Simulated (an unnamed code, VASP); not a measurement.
# W2N in two plane-wave programs, part 2 of 2

Aim: how closely do two programs agree when they are given the same cell, functional and k mesh? The cell is taken from a series of runs on this material, whose earlier steps may have relaxed, scaled, displaced or heated it; both programs get it as it stands.

VASP 6.6.1 and the unnamed code.

So far: The structure; the unnamed code: zone-centre phonons, PBE.

### 3. VASP: zone-centre phonons, PBE

Level of this step: PBE, no spin polarisation; plane waves and PAW (N, W) (VASP).

The same cell, functional, mesh and smearing now go to VASP, with its own data sets.

Lines of VASP's logs that name or quote its potential files are left out.

Input file INCAR:

```
SYSTEM = W2N
PREC = Accurate
ENCUT = 600
EDIFF = 1E-08
NELM = 120
ISMEAR = 1
SIGMA = 0.2
LREAL = .FALSE.
ALGO = Normal
GGA = PE
NBANDS = 14
LASPH = .TRUE.
LORBIT = 11
LWAVE = .FALSE.
LCHARG = .FALSE.
ISIF = 2
LDIPOL = .TRUE.
IDIPOL = 3
DIPOL = 0.5 0.5 0.338
LVHAR = .TRUE.
IBRION = 8
GGA_COMPAT = .FALSE.
NELMDL = -8
KPAR = 2
```

Input file POSCAR:

```
W2N
1.0
    2.7796736243      0.0000000000      0.0000000000
   -1.3898368121      2.5276313714      0.0000000000
    0.0000000000      0.0000000000     29.6237063742
N W
1 2
Direct
    0.0000000000      0.0000000000      0.3375674831
    0.3227949963      0.6455899925      0.3844807159
    0.6772050037      0.3544100075      0.2906542503
```

Input file KPOINTS:

```
Automatic mesh
0
Gamma
18 18 1
0 0 0
```

PAW data sets: N and W (PBE family, release 64).

On the command line:

```sh
> mpirun -np 2 vasp_std
```

Numbers of over 12 decimals in the logs are rounded to 6 here.

Output:

```text
[banner, memory and clock lines left out]
running    2 mpi-ranks, on    1 nodes
 distrk:  each k-point on    1 cores,    2 groups
 distr:  one band on    1 cores,    1 groups

 POSCAR found type information on POSCAR N W
 POSCAR found :  2 types and       3 ions
 LDA part: xc-table for (Slater+PW92), standard interpolation
 POSCAR, INCAR and KPOINTS ok, starting setup
 FFT: planning ... GRIDC
 FFT: planning ... GRID_SOFT
 FFT: planning ... GRID
 WAVECAR not read
 entering main loop
       N       E                     dE             d eps       ncg     rms          rms(c)
DAV:   1     0.125898986530E+03    0.12590E+03   -0.58550E+03  2548   0.950E+02
DAV:   2    -0.175048283174E+02   -0.14340E+03   -0.13623E+03  4574   0.193E+02
DAV:   3    -0.344875468877E+02   -0.16983E+02   -0.16545E+02  3598   0.816E+01
[... 8 lines left out ...]
DAV:  12    -0.313905623034E+02    0.97841E-02   -0.51825E-02  3184   0.168E+00    0.610E-01
DAV:  13    -0.313898272812E+02    0.73502E-03   -0.49203E-03  3630   0.527E-01    0.876E-02
DAV:  14    -0.313897200823E+02    0.10720E-03   -0.29476E-04  3340   0.145E-01    0.308E-02
[...]
DAV:  21    -0.313897991928E+02   -0.64961E-05   -0.17918E-07  3122   0.180E-03    0.745E-04
DAV:  22    -0.313898044872E+02   -0.52944E-05   -0.23050E-07  2874   0.114E-03    0.150E-04
DAV:  23    -0.313898070705E+02   -0.25833E-05   -0.51693E-08  2576   0.510E-04    0.161E-04
DAV:  24    -0.313898085895E+02   -0.15190E-05   -0.40817E-08  2476   0.415E-04    0.239E-04
DAV:  25    -0.313898090878E+02   -0.49830E-06   -0.89328E-09  2262   0.246E-04    0.356E-05
DAV:  26    -0.313898092572E+02   -0.16945E-06   -0.24327E-09  2066   0.153E-04    0.599E-05
DAV:  27    -0.313898093026E+02   -0.45326E-07   -0.72217E-10  1640   0.103E-04    0.187E-05
DAV:  28    -0.313898093111E+02   -0.85683E-08   -0.12484E-10  1454   0.465E-05
   1 F= -.31389809E+02 E0= -.31390416E+02  d E =0.182083E-02
 Linear response reoptimize wavefunctions to high precision
DAV:   1    -0.313898093163E+02   -0.51630E-08   -0.55483E-11  2144   0.279E-05
DAV:   2    -0.313898093163E+02   -0.63665E-11    0.90693E-12  1442   0.110E-05
 Linear response DOF=           6
 Linear response progress:
  Degree of freedom:   1/  6
       N       E                     dE             d eps       ncg     rms          rms(c)
RMM:   1    -0.223443964951E+00   -0.22344E+00    0.21229E-01  5763   0.318E+00
RMM:   2    -0.225875016518E+00   -0.24311E-02   -0.99462E-03  4121   0.683E-01    0.255E-01
RMM:   3    -0.227082069825E+00   -0.12071E-02   -0.13617E-03  4284   0.208E-01    0.139E-01
[... 5 lines left out ...]
RMM:   9    -0.228681238028E+00   -0.67239E-07    0.13965E-09  4892   0.167E-04    0.405E-05
RMM:  10    -0.228681112813E+00    0.12522E-06   -0.15302E-08  4932   0.617E-05    0.121E-05
RMM:  11    -0.228681078864E+00    0.33949E-07   -0.28363E-08  4770   0.325E-05    0.472E-06
RMM:  12    -0.228681142829E+00   -0.63965E-07   -0.29018E-08  4706   0.215E-05    0.115E-06
RMM:  13    -0.228681143647E+00   -0.81844E-09   -0.89516E-09  4816   0.144E-05    0.764E-07
 first order change of Fermi-energy  -0.88051E-02
 force on displaced ion       1 direction 1 :  -1.976   0.000   0.000
 Linear response progress:
  Degree of freedom:   2/  6
       N       E                     dE             d eps       ncg     rms          rms(c)
RMM:   1    -0.225623746570E+00   -0.22562E+00    0.22173E-01  5882   0.323E+00
RMM:   2    -0.226765418753E+00   -0.11417E-02   -0.10363E-02  4109   0.727E-01    0.274E-01
RMM:   3    -0.227938286842E+00   -0.11729E-02   -0.15460E-03  4312   0.221E-01    0.152E-01
RMM:   4    -0.230375934274E+00   -0.24376E-02   -0.11768E-03  4290   0.192E-01    0.148E-01
RMM:   5    -0.229551134400E+00    0.82480E-03   -0.43610E-04  4318   0.109E-01    0.261E-02
RMM:   6    -0.229442264385E+00    0.10887E-03   -0.44560E-05  4414   0.315E-02    0.353E-03
RMM:   7    -0.229397107263E+00    0.45157E-04   -0.24940E-06  4597   0.783E-03    0.130E-03
RMM:   8    -0.229391756075E+00    0.53512E-05    0.92515E-09  4793   0.204E-03    0.481E-04
RMM:   9    -0.229391952029E+00   -0.19595E-06   -0.29298E-07  4983   0.549E-04    0.201E-04
RMM:  10    -0.229392270289E+00   -0.31826E-06    0.12049E-07  4716   0.237E-04    0.533E-05
[...]
RMM:  12    -0.267531079519E+00    0.63480E-06   -0.12536E-07  4722   0.129E-03    0.202E-04
RMM:  13    -0.267528961004E+00    0.21185E-05    0.19374E-07  4694   0.846E-04    0.109E-04
RMM:  14    -0.267527506589E+00    0.14544E-05    0.68948E-08  4643   0.396E-04    0.670E-05
RMM:  15    -0.267525969633E+00    0.15370E-05   -0.42053E-08  4649   0.365E-04    0.335E-05
RMM:  16    -0.267525053006E+00    0.91663E-06    0.68790E-08  4586   0.184E-04    0.183E-05
RMM:  17    -0.267524856131E+00    0.19687E-06   -0.52736E-09  4681   0.748E-05    0.502E-06
RMM:  18    -0.267524815607E+00    0.40525E-07    0.68787E-09  4485   0.550E-05    0.607E-06
RMM:  19    -0.267524880187E+00   -0.64580E-07    0.97802E-09  4369   0.345E-05    0.638E-06
RMM:  20    -0.267525005622E+00   -0.12544E-06    0.13432E-08  4308   0.211E-05    0.338E-06
RMM:  21    -0.267525136575E+00   -0.13095E-06    0.21341E-09  4348   0.164E-05    0.254E-06
RMM:  22    -0.267525214021E+00   -0.77446E-07    0.23102E-10  4187   0.141E-05    0.643E-07
RMM:  23    -0.267525230418E+00   -0.16397E-07    0.42858E-10  4094   0.115E-05    0.551E-07
RMM:  24    -0.267525234221E+00   -0.38034E-08   -0.58835E-10  3156   0.104E-05    0.863E-08
 first order change of Fermi-energy   0.86515E-03
 force on displaced ion       1 direction 3 :  -0.000  -0.277 -15.707
 Linear response progress:
  Degree of freedom:   4/  6
       N       E                     dE             d eps       ncg     rms          rms(c)
RMM:   1    -0.110490465489E+00   -0.11049E+00   -0.10032E-01  7734   0.202E+00
RMM:   2    -0.107720237429E+00    0.27702E-02   -0.45711E-03  7079   0.433E-01    0.201E-01
RMM:   3    -0.106639956638E+00    0.10803E-02   -0.70133E-04  7515   0.137E-01    0.119E-01
RMM:   4    -0.106033510458E+00    0.60645E-03   -0.67049E-04  7411   0.155E-01    0.186E-02
RMM:   5    -0.106050096017E+00   -0.16586E-04   -0.42651E-05  8455   0.221E-02    0.329E-03
RMM:   6    -0.106052254338E+00   -0.21583E-05   -0.25737E-06  8436   0.585E-03    0.346E-03
RMM:   7    -0.106051816513E+00    0.43783E-06   -0.45823E-07  8256   0.290E-03    0.980E-04
RMM:   8    -0.106051043692E+00    0.77282E-06   -0.24367E-07  8552   0.123E-03    0.230E-04
RMM:   9    -0.106050611988E+00    0.43170E-06    0.39548E-08  9029   0.361E-04    0.864E-05
RMM:  10    -0.106050448217E+00    0.16377E-06   -0.51127E-08  8704   0.148E-04    0.274E-05
RMM:  11    -0.106050432950E+00    0.15267E-07   -0.76738E-08  9112   0.671E-05    0.740E-06
RMM:  12    -0.106050443817E+00   -0.10868E-07   -0.12963E-08  8867   0.342E-05    0.258E-06
RMM:  13    -0.106050448245E+00   -0.44277E-08   -0.52965E-09  8548   0.242E-05    0.869E-07
 first order change of Fermi-energy   0.36936E-02
 force on displaced ion       2 direction 1 :  -3.387   0.007  -0.026
 Linear response progress:
  Degree of freedom:   5/  6
       N       E                     dE             d eps       ncg     rms          rms(c)
RMM:   1    -0.110132176200E+00   -0.11013E+00   -0.98297E-02  4351   0.200E+00
RMM:   2    -0.107610478014E+00    0.25217E-02   -0.46702E-03  3916   0.439E-01    0.205E-01
RMM:   3    -0.106705392375E+00    0.90509E-03   -0.68540E-04  4264   0.131E-01    0.122E-01
RMM:   4    -0.106296271726E+00    0.40912E-03   -0.61923E-04  4228   0.147E-01    0.508E-02
RMM:   5    -0.106184710383E+00    0.11156E-03   -0.81341E-05  4408   0.435E-02    0.177E-02
RMM:   6    -0.106197029890E+00   -0.12320E-04   -0.88582E-06  4424   0.143E-02    0.312E-03
RMM:   7    -0.106200267848E+00   -0.32380E-05   -0.10712E-06  4810   0.448E-03    0.837E-04
RMM:   8    -0.106200173475E+00    0.94373E-07   -0.89453E-08  4720   0.111E-03    0.496E-04
RMM:   9    -0.106199296770E+00    0.87671E-06    0.14461E-07  4685   0.595E-04    0.914E-05
RMM:  10    -0.106199106705E+00    0.19006E-06   -0.13986E-07  4927   0.187E-04    0.383E-05
RMM:  11    -0.106199044952E+00    0.61753E-07   -0.16037E-08  4827   0.813E-05    0.184E-05
RMM:  12    -0.106199041508E+00    0.34444E-08   -0.57953E-09  4812   0.493E-05    0.115E-05
 first order change of Fermi-energy   0.52835E-01
 force on displaced ion       2 direction 2 :  -0.000  -3.420   0.230
 Linear response progress:
  Degree of freedom:   6/  6
       N       E                     dE             d eps       ncg     rms          rms(c)
RMM:   1    -0.182035079287E+00   -0.18204E+00   -0.22406E-02  6684   0.277E+00
RMM:   2    -0.174997400955E+00    0.70377E-02   -0.14417E-02  4077   0.998E-01    0.817E-01
RMM:   3    -0.387838050412E+00   -0.21284E+00   -0.25537E-01  5697   0.199E+00    0.230E+00
[... 8 lines left out ...]
RMM:  12    -0.147783763373E+00   -0.11654E-04   -0.12885E-06  4588   0.182E-03    0.255E-04
RMM:  13    -0.147782428083E+00    0.13353E-05    0.18955E-08  4718   0.116E-03    0.144E-04
RMM:  14    -0.147779617286E+00    0.28108E-05   -0.58076E-07  4701   0.850E-04    0.771E-05
[...]
RMM:  18    -0.147776683437E+00    0.15741E-06    0.99507E-09  4519   0.805E-05    0.661E-06
RMM:  19    -0.147776731133E+00   -0.47697E-07    0.34859E-08  4720   0.441E-05    0.592E-06
RMM:  20    -0.147776871474E+00   -0.14034E-06    0.21415E-08  4492   0.324E-05    0.591E-06
RMM:  21    -0.147777077776E+00   -0.20630E-06    0.51985E-09  4301   0.242E-05    0.382E-06
RMM:  22    -0.147777249313E+00   -0.17154E-06    0.48617E-09  4135   0.207E-05    0.183E-06
RMM:  23    -0.147777319143E+00   -0.69831E-07    0.33120E-09  4280   0.174E-05    0.513E-07
RMM:  24    -0.147777341455E+00   -0.22311E-07   -0.16735E-10  4031   0.149E-05    0.196E-07
RMM:  25    -0.147777339877E+00    0.15779E-08   -0.12364E-09  2203   0.135E-05    0.143E-07
 first order change of Fermi-energy  -0.59668E+00
 force on displaced ion       2 direction 3 :   0.000   0.297 -13.294
 Linear response finished
```

Hardware: 2 MPI ranks of AMD EPYC 7R43 (Zen 3), shared host.

From OUTCAR (step 3):

```text
ion  position               nearest neighbor table
   1  0.000  0.000  0.338-   2 2.14   3 2.14   2 2.16   3 2.16   2 2.16   3 2.16
   2  0.323  0.646  0.384-   1 2.14   1 2.16   1 2.16   3 3.19   3 3.19   3 3.31
   3  0.677  0.354  0.291-   1 2.14   1 2.16   1 2.16   2 3.19   2 3.19   2 3.31

  LATTYP: Found a base centered orthorhombic cell.
 ALAT       =     2.7796736243
 B/A-ratio  =     1.8186533479
 C/A-ratio  =    10.6572606637

 Subroutine GETGRP returns: Found  4 space group operations
 (whereof  2 operations were pure point group operations)

The static configuration has the point symmetry C_1h.
 The point group associated with its full space group is C_2h.

 Found     91 irreducible k-points:

   k-points           NKPTS =     91   k-points in BZ     NKDIM =     91   number of bands    NBANDS=     14

   dimension x,y,z NGX =    24 NGY =   24 NGZ =  240
   dimension x,y,z NGXF=    48 NGYF=   48 NGZF=  480

   ENCUT  =  600.0 eV  44.10 Ry    6.64 a.u.   5.55  5.76 59.17*2*pi/ulx,y,z

   NELECT =      17.0000    total number of electrons

 k-points in reciprocal lattice and weights: Automatic mesh
   0.00000000  0.00000000  0.00000000       0.003
   0.05555556  0.00000000  0.00000000       0.012
   0.11111111  0.00000000  0.00000000       0.012
   0.16666667  0.00000000  0.00000000       0.012
   0.22222222  0.00000000  0.00000000       0.012
   0.27777778  0.00000000  0.00000000       0.012
   0.33333333  0.00000000  0.00000000       0.012
   0.38888889  0.00000000  0.00000000       0.012
   0.44444444  0.00000000  0.00000000       0.012
[...]
0.11111111  0.44444444  0.00000000       0.006
   0.00000000  0.50000000  0.00000000       0.003

 dipolmoment           0.000000      0.000000     -0.000000 electrons x Angstroem

 average (electrostatic) potential at core
       1 -73.6394       2 -49.1987       3 -49.1987

  Total       -2.4137118     -3.5281196     -0.1385002     -0.0000000      0.0020236      0.0000000
  in kB      -18.5801431    -27.1585725     -1.0661398     -0.0000000      0.0155769      0.0000000
  external PRESSURE =     -15.6016184 kB  Pullay stress =       0.0000000 kB

  energy-cutoff  :      600.00
  volume of cell :      208.14
      direct lattice vectors                 reciprocal lattice vectors
     2.779673624  0.000000000  0.000000000     0.359754466  0.197813655  0.000000000
    -1.389836812  2.527631371  0.000000000     0.000000000  0.395627310  0.000000000
     0.000000000  0.000000000 29.623706374     0.000000000  0.000000000  0.033756748

 POSITION                                       TOTAL-FORCE (eV/Angst)
 -----------------------------------------------------------------------------------
      0.00000      0.00000     10.00000         0.000000      0.000000      0.000000
      0.00000      1.63181     11.38974         0.000000      0.000608     -0.037224
      1.38984      0.89582      8.61026        -0.000000     -0.000608      0.037224
 -----------------------------------------------------------------------------------
    total drift:                                0.000000     -0.000000     -0.000004

 Eigenvectors and eigenvalues of the dynamical matrix
 ----------------------------------------------------

   1 f  =   17.103171 THz   107.462392 2PiTHz  570.500374 cm-1    70.733000 meV
             X         Y         Z           dx          dy          dz
      0.000000  0.000000 10.000000     0.000000    0.022642    0.968173
      0.000000  1.631814 11.389744    -0.000000   -0.003554   -0.176216
      1.389837  0.895818  8.610256    -0.000000   -0.003554   -0.176216

   2 f  =    9.998941 THz    62.825201 2PiTHz  333.528783 cm-1    41.352280 meV
             X         Y         Z           dx          dy          dz
      0.000000  0.000000 10.000000     0.000000    0.981320   -0.021048
      0.000000  1.631814 11.389744    -0.000000   -0.134985    0.007944
      1.389837  0.895818  8.610256    -0.000000   -0.134985    0.007944

   3 f  =    5.984604 THz    37.602376 2PiTHz  199.624903 cm-1    24.750322 meV
             X         Y         Z           dx          dy          dz
      0.000000  0.000000 10.000000    -0.981461    0.000000   -0.000000
      0.000000  1.631814 11.389744     0.135525   -0.000000    0.000000
      1.389837  0.895818  8.610256     0.135525   -0.000000    0.000000

   4 f  =    4.265039 THz    26.798032 2PiTHz  142.266397 cm-1    17.638777 meV
             X         Y         Z           dx          dy          dz
      0.000000  0.000000 10.000000     0.000000   -0.000000    0.000000
      0.000000  1.631814 11.389744    -0.000000   -0.046564    0.705572
      1.389837  0.895818  8.610256     0.000000    0.046564   -0.705572

   5 f  =    2.772969 THz    17.423076 2PiTHz   92.496279 cm-1    11.468072 meV
             X         Y         Z           dx          dy          dz
      0.000000  0.000000 10.000000    -0.000000   -0.000000    0.000000
      0.000000  1.631814 11.389744     0.707107    0.000000    0.000000
      1.389837  0.895818  8.610256    -0.707107   -0.000000   -0.000000

   6 f  =    2.320647 THz    14.581053 2PiTHz   77.408440 cm-1     9.597419 meV
             X         Y         Z           dx          dy          dz
      0.000000  0.000000 10.000000     0.000000   -0.000000    0.000000
      0.000000  1.631814 11.389744     0.000000   -0.705572   -0.046564
      1.389837  0.895818  8.610256    -0.000000    0.705572    0.046564

   7 f/i=    0.000852 THz     0.005355 2PiTHz    0.028431 cm-1     0.003525 meV
             X         Y         Z           dx          dy          dz
      0.000000  0.000000 10.000000     0.191661    0.000000   -0.000000
      0.000000  1.631814 11.389744     0.693998    0.000000   -0.000000
      1.389837  0.895818  8.610256     0.693998    0.000000   -0.000000

   8 f/i=    0.005081 THz     0.031927 2PiTHz    0.169496 cm-1     0.021015 meV
             X         Y         Z           dx          dy          dz
      0.000000  0.000000 10.000000    -0.000000    0.191013   -0.002007
      0.000000  1.631814 11.389744    -0.000000    0.694048   -0.007239
      1.389837  0.895818  8.610256    -0.000000    0.694048   -0.007239

   9 f/i=    1.016229 THz     6.385154 2PiTHz   33.897747 cm-1     4.202783 meV
             X         Y         Z           dx          dy          dz
      0.000000  0.000000 10.000000     0.000000   -0.003539    0.249389
      0.000000  1.631814 11.389744     0.000000    0.007990    0.684713
      1.389837  0.895818  8.610256     0.000000    0.007990    0.684713

 ELASTIC MODULI CONTR FROM IONIC RELAXATION (kBar)
 Direction    XX          YY          ZZ          XY          YZ          ZX
 --------------------------------------------------------------------------------
 XX        -296.3849   -268.0953   -326.1754     -0.0000     36.8041      0.0000
 YY        -268.0953   -519.4655   -412.3158     -0.0000    -17.8970     -0.0000
 ZZ        -326.1754   -412.3158   -408.6175     -0.0000     18.8286      0.0000
 XY          -0.0000     -0.0000     -0.0000     -2.6537     -0.0000     16.4311
 YZ          36.8041    -17.8970     18.8286     -0.0000    -14.0309     -0.0000
 ZX           0.0000     -0.0000      0.0000     16.4311     -0.0000   -101.7367
 --------------------------------------------------------------------------------

 vacuum level on the upper side and lower side of the slab         2.531         2.531
```

This run has no spin polarisation, so a moment on W, if there is one, isn't seen. Its electron count is odd, so without a moment it is a metal by construction. Energies printed during the response cycles are not total energies of the cell. The data set W keeps the semicore shell frozen, which is cheaper and a little less accurate.

### 4. Comparison

Known differences besides the potentials themselves: the unnamed code cuts the interaction across the vacuum, VASP repeats the sheet with a dipole correction (LDIPOL); the data sets hold 33 valence electrons in the unnamed code (on its PAW soft_1 files) and 17 in VASP; the cutoff is 420 eV in the unnamed code and 600 eV in VASP. Total energies have different zeros and are not compared.

Both answers:

| quantity | unnamed code | VASP | difference |
| --- | --- | --- | --- |
| frequency 1 of the sorted lists (cm⁻¹) | 0.0 | -33.9 | +33.9 |

That frequency is where the two lists differ most. Here are all the zone-centre modes by rising frequency (cm⁻¹; imaginary ones negative). Three are rigid translations and should lie at zero:

| program | modes |
| --- | --- |
| unnamed code | 0.0, 0.0, 0.0, 75.0, 90.8, 140.6, 184.3, 320.4, 600.2 |
| VASP | -33.9, -0.2, 0.0, 77.4, 92.5, 142.3, 199.6, 333.5, 570.5 |

Not compared: the zone-centre modes one by one (VASP has an acoustic mode far from zero). Where the cell holds vacuum, a pressure given here is an average over it and none of the material.

### 5. What came out

| Item | Value |
| --- | --- |
| difference in frequency 1 of the sorted lists (zone-centre phonons, PBE) | 34 cm⁻¹ |

**Reading.** The difference in frequency 1 of the sorted lists is 34 cm⁻¹ (zone-centre phonons, PBE). The data sets hold unlike numbers of valence electrons (33 in the unnamed code and 17 in VASP), so part of the differences may come from the potentials. What causes the difference of the zone-centre phonons, PBE pair stays open here. Such differences can come from data sets, numerical settings and the points named under the comparisons, not from the functional's error against experiment.

### A fault in the set-up: the dipole correction in a response run

The input of VASP's phonon run in step 3 combines linear response (IBRION = 8) with the dipole correction (LDIPOL). VASP doesn't warn of that, but in this version the combination can spoil the modes that move atoms along the normal. The modes show it: a free slab can be moved in any direction at no cost, so three of them must be zero, yet only two lie within 10 cm⁻¹ of zero.

The rerun leaves the dipole correction out. Changes to INCAR:

```diff
-LDIPOL = .TRUE.
-IDIPOL = 3
-DIPOL = 0.5 0.5 0.338
-LVHAR = .TRUE.
-KPAR = 2
+KPAR = 16
```

KPAR shares the k points among the ranks. The runs side by side:

| run | LDIPOL |
| --- | --- |
| first run | on |
| rerun | off |
| finite displacements | on |

The modes in cm⁻¹, with imaginary ones negative and each column sorted, so that a row need not be the same vibration throughout:

| no. | first run | rerun | finite displacements | unnamed code, unchanged |
| --- | --- | --- | --- | --- |
| 1 | -33.9 | -0.4 | -0.1 | 0.0 |
| 2 | -0.2 | -0.1 | 0.0 | 0.0 |
| 3 | 0.0 | 0.0 | 0.0 | 0.0 |
| 4 | 77.4 | 77.4 | 77.3 | 75.0 |
| 5 | 92.5 | 92.5 | 92.5 | 90.8 |
| 6 | 142.3 | 142.2 | 142.0 | 140.6 |
| 7 | 199.6 | 199.6 | 199.5 | 184.3 |
| 8 | 333.5 | 333.6 | 332.6 | 320.4 |
| 9 | 570.5 | 614.0 | 614.0 | 600.2 |

Finite displacements (IBRION = 6) are an independent check, and do work with the dipole correction. Row by row, the rerun and that check differ by at most 1.1 cm⁻¹. Differences are taken before rounding. The first run was on 2 MPI ranks of AMD EPYC 7R43 (Zen 3), shared host. The new runs used another build of VASP 6.6.1, on 16 MPI ranks of AMD EPYC (Zen 5) in a virtual machine, shared host.

Row by row, the first run and the rerun differ most at no. 1 (-33.9 against -0.4 cm⁻¹) and no. 9 (570.5 against 614.0 cm⁻¹). Row by row, the rerun and the unnamed code differ most at no. 7 (199.6 against 184.3 cm⁻¹), no. 8 (333.6 against 320.4 cm⁻¹) and no. 9 (614.0 against 600.2 cm⁻¹). The new values replace the first ones. The other numbers above are still those of the first settings.

[Lines on the potential files, build, host, timing and source positions are cut from VASP's logs without a mark.]

[Logs are printed without paths, hosts, clocks, repeated set-up lines and the standing remarks that a program may print on its own settings, such as how far it seeks lower states.]

[Hosts, paths, dates, database ids (printed as entryN), source tags and the programs' standing remarks are cut or masked in the printed files.]

[VASP runs that did not converge can be left out without a line of their own.]
